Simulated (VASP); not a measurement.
Set up this calculation in VASP 6.6.1, as the native input.

* Task: relaxation of cell and atoms
* Functional: PBE
* Potentials or basis: VASP PAW PBE potentials, release 64 (Be, Al)
* Cutoff: 600 eV
* k mesh: 6 × 6 × 2
* Occupations: gaussian, width 0.1 eV
* Spin: no spin polarisation
* Dipole correction: no
* Further INCAR settings: ALGO = Normal; EDIFF = 1e-06; IBRION = 2; EDIFFG = -0.04; NSW = 90; ISIF = 3

The structure of BeAl3 lies in POSCAR:

```
BeAl3
1.0
    2.9020707100      0.0000000000      0.0000000000
   -1.4510353500      2.5132669500      0.0000000000
    0.0000000000      0.0000000000      7.9393596900
Be Al
1 3
Direct
    0.3333333300      0.6666666700      0.5000000000
    0.0000000000      0.0000000000      0.7325036900
    0.3333333300      0.6666666700      0.0000000000
    0.0000000000      0.0000000000      0.2674963100
```

The cell was generated, and may not be a known phase.

The input as run:

INCAR

```
SYSTEM = BeAl3
  PREC = Accurate
  ENCUT = 600
  EDIFF = 1E-6
  ISMEAR = 0
  SIGMA = 0.1
  LREAL = .False.
  LASPH = .True.
  NELM = 100
  ALGO = Normal
  ISIF = 3
  LWAVE = .False.
  LCHARG = .False.
  GGA = PE
  IBRION = 2
  NSW = 90
  EDIFFG = -0.04
```

KPOINTS

```
Automatic mesh
0
Gamma
  6 6 2
  0 0 0
```

Potentials or basis: VASP PAW PBE potentials, release 64 (Be, Al).

The run is started by

```console
$ cat potpaw_PBE.64/Be/POTCAR potpaw_PBE.64/Al/POTCAR > POTCAR
$ mpirun -np 1 vasp_std > vasp.out
```

It gave:

- Relaxed volume: 14.81 Å³/atom
- Relaxed cell: a = 2.847 Å, b = 2.847 Å, c = 8.440 Å, α = 90.00°, β = 90.00°, γ = 120.00°
- Space group after relaxing (to 0.1 Å): P-6m2 (No. 187)
- Energy gained by relaxing: 60.1 meV/atom
- Ionic steps: 7
- Pressure after relaxing: 0.1 GPa

Caveat: the k points lie up to 0.42 Å⁻¹ apart in the final cell; the highest band isn't always empty, so the run may have too few bands.

Wall time 24 s on 1 thread of Oxide Virtual Turin-like Processor, on a shared host, peak memory 0.15 GiB.

A closer look at the VASP input:

There is a warning in the output of the VASP run above:

```
Your highest band is occupied at some k-points! Unless you are
performing a calculation for an insulator or semiconductor, without
unoccupied bands, you have included TOO FEW BANDS!! Please increase
the parameter NBANDS in file INCAR to ensure that the highest band
is unoccupied at all k-points. It is always recommended to include
a few unoccupied bands to accelerate the convergence of
molecular-dynamics runs (even for insulators or semiconductors),
since the presence of unoccupied bands improves wavefunction
prediction and helps to suppress 'band-crossings'.
```

With 9 bands the highest one wasn't always empty. A run without an empty band can't tell whether further states should be occupied, and if they should, its results are off.

So the calculation was run again with this line in the INCAR, and nothing else changed:

```
NBANDS = 15
```

The warning no longer appears.

|  | first run | second run |
| --- | --- | --- |
| relaxed volume per atom (Å³) | 14.81 | 14.81 |
| relaxed length of the first cell vector (Å) | 2.847 | 2.847 |
| relaxed length of the third cell vector (Å) | 8.440 | 8.440 |

Here the values hardly move, which could only be known by checking.

Both runs used VASP 6.6.1, the later one in a build with local bug fixes. The second took 38 s on one core of an Intel Xeon Platinum 8259CL, on a shared host.
